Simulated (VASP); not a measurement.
**SiGe3: relaxation of cell and atoms with PBE**

The system is SiGe3.

```
Si Ge
1.0
     2.98702    0.00000    0.00000
    -1.49351    2.58683    0.00000
     0.00000    0.00000    9.45385
Si Ge
1 3
Direct
  0.66667 0.33333 0.50000
  0.33333 0.66667 0.75000
  0.33333 0.66667 0.25000
  0.66667 0.33333 0.00000
```

* Program: VASP 6.6.1
* Task: relaxation of cell and atoms
* Functional: PBE
* Potentials or basis: VASP PAW PBE potentials, release 64 (Si, Ge_d)
* Cutoff: 600 eV
* k mesh: 6 × 6 × 2
* Occupations: gaussian, width 0.1 eV
* Spin: no spin polarisation
* Dipole correction: no
* Further INCAR settings: ALGO = Normal; EDIFF = 1e-06; IBRION = 2; EDIFFG = -0.04; NSW = 90; ISIF = 3

```yaml
Relaxed_volume: 18.06 Å³/atom
Relaxed_cell: a = 2.946 Å, b = 2.946 Å, c = 9.614 Å, α = 90.00°, β = 90.00°, γ = 120.00°
Space_group_after_relaxing_to_0.05_Å: P-6m2 (No. 187)
Energy_gained_by_relaxing: 23.3 meV/atom
Ionic_steps: 7
Pressure_after_relaxing: 0.1 GPa
Largest_force_after_relaxing: 0.031 eV/Å
```

Forces on the atoms (eV/Å):
```
Si   0.000  0.000  0.000
Ge   0.000  0.000 -0.031
Ge   0.000  0.000  0.031
Ge   0.000  0.000  0.000
```

Stress tensor (GPa, compression positive):
```
 0.24  0.00  0.00
 0.00  0.24  0.00
 0.00  0.00 -0.18
```

Step by step:
```tsv
step	energy change (eV)	largest force (eV/Å)	pressure (GPa)	volume (Å³)
1	0.0000	0.4210	-0.82	73.05
2	-0.0396	0.3724	0.44	72.05
3	-0.0405	0.3683	0.58	71.89
4	-0.0577	0.3248	0.25	72.32
5	-0.0843	0.1058	-1.21	73.62
6	-0.0929	0.0132	0.59	71.98
7	-0.0930	0.0315	0.10	72.24
```

Final structure:
```
Si Ge
1.0
     2.94558    0.00000    0.00000
    -1.47279    2.55094    0.00000
     0.00000    0.00000    9.61391
Si Ge
1 3
Direct
  0.66667 0.33333 0.50000
  0.33333 0.66667 0.73493
  0.33333 0.66667 0.26507
  0.66667 0.33333 0.00000
```

Levels at points of the mesh, in eV from the Fermi level:
| k point | band 19 | band 20 | band 21 | band 22 | band 23 | band 24 | band 25 | band 26 | band 27 |
| --- | --- | --- | --- | --- | --- | --- | --- | --- | --- |
| (0.00, 0.00, 0.00) | -7.66 | -5.72 | 1.16 | 1.34 | 6.68 | 6.68 | 7.98 | 7.98 | 8.08 |
| (0.50, 0.00, 0.00) | -6.62 | -5.14 | -5.01 | -2.37 | -1.56 | -1.02 | 1.11 | 2.55 | 4.16 |
| (0.00, 0.00, 0.50) | -9.19 | -3.20 | -2.73 | 5.45 | 6.59 | 6.75 | 6.75 | 7.54 | 7.54 |
| (0.50, 0.00, 0.50) | -6.72 | -4.80 | -4.07 | -3.69 | -2.86 | 1.35 | 1.99 | 2.71 | 3.33 |

Run time: 2.8 min on 1 thread of AMD EPYC 9R45 (Zen 5), on a shared host, peak memory 0.18 GiB.

Caveat: the k points lie up to 0.41 Å⁻¹ apart in the final cell; the bands computed are all filled at some k points, so no gap is given.

Follow-up:

The output of the VASP run above holds a warning:

```
Your highest band is occupied at some k-points! Unless you are
performing a calculation for an insulator or semiconductor, without
unoccupied bands, you have included TOO FEW BANDS!! Please increase
the parameter NBANDS in file INCAR to ensure that the highest band
is unoccupied at all k-points. It is always recommended to include
a few unoccupied bands to accelerate the convergence of
molecular-dynamics runs (even for insulators or semiconductors),
since the presence of unoccupied bands improves wavefunction
prediction and helps to suppress 'band-crossings'.
```

With 27 bands the highest one wasn't always empty. A run without an empty band can't tell whether further states should be occupied, and if they should, its results are off.

So the calculation was run again with this line in the INCAR, all else as before:

```
NBANDS = 38
```

The warning no longer appears.

|  | first run | second run |
| --- | --- | --- |
| relaxed volume per atom (Å³) | 18.06 | 18.13 |
| relaxed length of the first cell vector (Å) | 2.946 | 2.954 |
| relaxed length of the third cell vector (Å) | 9.614 | 9.599 |

Here the values hardly move, which could only be known by checking.

Both runs used VASP 6.6.1, the later one in a build with local bug fixes. The second took 106 s on one core of an Intel Xeon 6975P-C, on a shared host.

The run was launched with:

```sh
cat potpaw_PBE.64/Si/POTCAR potpaw_PBE.64/Ge_d/POTCAR > POTCAR
mpirun -np 1 vasp_std > vasp.out
```
